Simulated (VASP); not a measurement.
# CdSe: G0W0 on PBE, by tags set

CdSe, F-43m (no. 216), 2 atoms in the cell. PBE, GW; PAW potentials Cd_GW, Se_GW (PBE set).

| Tags set | Quasiparticle gap on the mesh (eV) | Gap of the starting point on the mesh (eV) | Quasiparticle gap at the zone centre (eV) | Starting gap at the zone centre (eV) | Correction of the gap between the band edges on the mesh (eV) | Time (s) |
|---|---|---|---|---|---|---|
| defaults | 1.10 | 0.49 | 1.10 | 0.49 | 0.61 | 23 |
| LPEAD=True | 1.50 | 0.49 | 1.50 | 0.49 | 1.01 | 23 |
| LOPTICS=False | 4.20 | 0.49 | 4.20 | 0.49 | 3.71 | 23 |
| LNABLA=True | 1.10 | 0.49 | 1.10 | 0.49 | 0.61 | 23 |

Limits: the mesh is coarse: neither the gap nor the screening is converged; row 3: the long-wave limit of the screening is missing, so the gap is far too large.

## Input of the first row

INCAR.step1:
```
PREC = Accurate ; ENCUT = 300
ISMEAR = 0 ; SIGMA = 0.05
LASPH = T ; LREAL = F
GGA = PE ; ALGO = Normal
EDIFF = 1E-8 ; NELM = 150
LWAVE = T ; LCHARG = F
KPAR = 4
```

INCAR.step2, as INCAR.step1 but for:
```
- ALGO = Normal
- NELM = 150
+ ALGO = Exact
+ NELM = 1
+ ISTART = 1
+ NBANDS = 200
+ LOPTICS = T
```

INCAR.step3:
```
PREC = Accurate ; ENCUT = 300
ISMEAR = 0 ; SIGMA = 0.05
LASPH = T ; LREAL = F
GGA = PE ; ALGO = EVGW0
NBANDS = 200 ; NBANDSGW = 13
ENCUTGW = 130 ; NOMEGA = 48
PRECFOCK = Fast ; ISTART = 1
LWAVE = F ; LCHARG = F
NELMGW = 1 ; KPAR = 4
```

KPOINTS:
```
k-points
0
Gamma
  3 3 3
```

POSCAR:
```
CdSe
1.0
    0.0000000000      3.0702711986      3.0702711986
    3.0702711986      0.0000000000      3.0702711986
    3.0702711986      3.0702711986      0.0000000000
Cd Se
1 1
Direct
    0.0000000000      0.0000000000      0.0000000000
    0.2500000000      0.2500000000      0.2500000000
```

Commands (each step's output is kept before the next begins):
```
cat potpaw_PBE.64/Cd_GW/POTCAR potpaw_PBE.64/Se_GW/POTCAR > POTCAR
cp INCAR.step1 INCAR
mpirun -np 4 vasp_std > vasp.out
cp INCAR.step2 INCAR
mpirun -np 4 vasp_std > vasp.out
cp INCAR.step3 INCAR
mpirun -np 4 vasp_std > vasp.out
```

Changes of the last row against the first:
```
(step 2)
+ LNABLA = True
```

VASP 6.6.1 took 23 s on 4 cores (Intel Xeon Platinum 8259CL @ 2.50GHz (Skylake/Cascade Lake)), a shared host.

A second look at the settings:

There is a warning in the output of some of the VASP runs behind these results:

```
Automatic setting of frequency mesh for GW failed. Frequency mesh
properly not suitable for determining QP energies. Consider
increasing number of kpoints.
```

The frequency grid is too coarse. The warning speaks of k-points, but it appears when OMEGAMAX/NOMEGA is more than about half the Kohn–Sham gap, and a denser frequency grid ends it on the same k mesh.

The runs in the next table were repeated with the change shown and all else as before, and then once more to test whether that is enough. The warning no longer appears. No other runs are compared here.

| run | change | quantity | first run | second run | third run |
| --- | --- | --- | --- | --- | --- |
| CdSe, PBE, 3×3×3 mesh, LOPTICS .FALSE. | NOMEGA 48 → 144, OMEGAMAX default → 30, then NOMEGA 240 | quasiparticle gap (eV) | 4.20 | 4.18 | 4.17 |
| CdSe, PBE, 3×3×3 mesh, LOPTICS .TRUE., LNABLA .TRUE. | NOMEGA 48 → 144, OMEGAMAX default → 30, then NOMEGA 240 | quasiparticle gap (eV) | 1.10 | 1.09 | 1.08 |

The first change moves the values by up to 0.02 eV, and the next by up to 0.01 eV, which is a guide to the uncertainty that this setting still leaves. The k mesh, the bands and the response cutoff are unchanged, so this says nothing about their convergence.

All runs used VASP 6.6.1, the later ones in a build with local bug fixes that don't change this comparison. The second runs took 37 s to 47 s each on one core of an Intel Xeon, on a shared host.
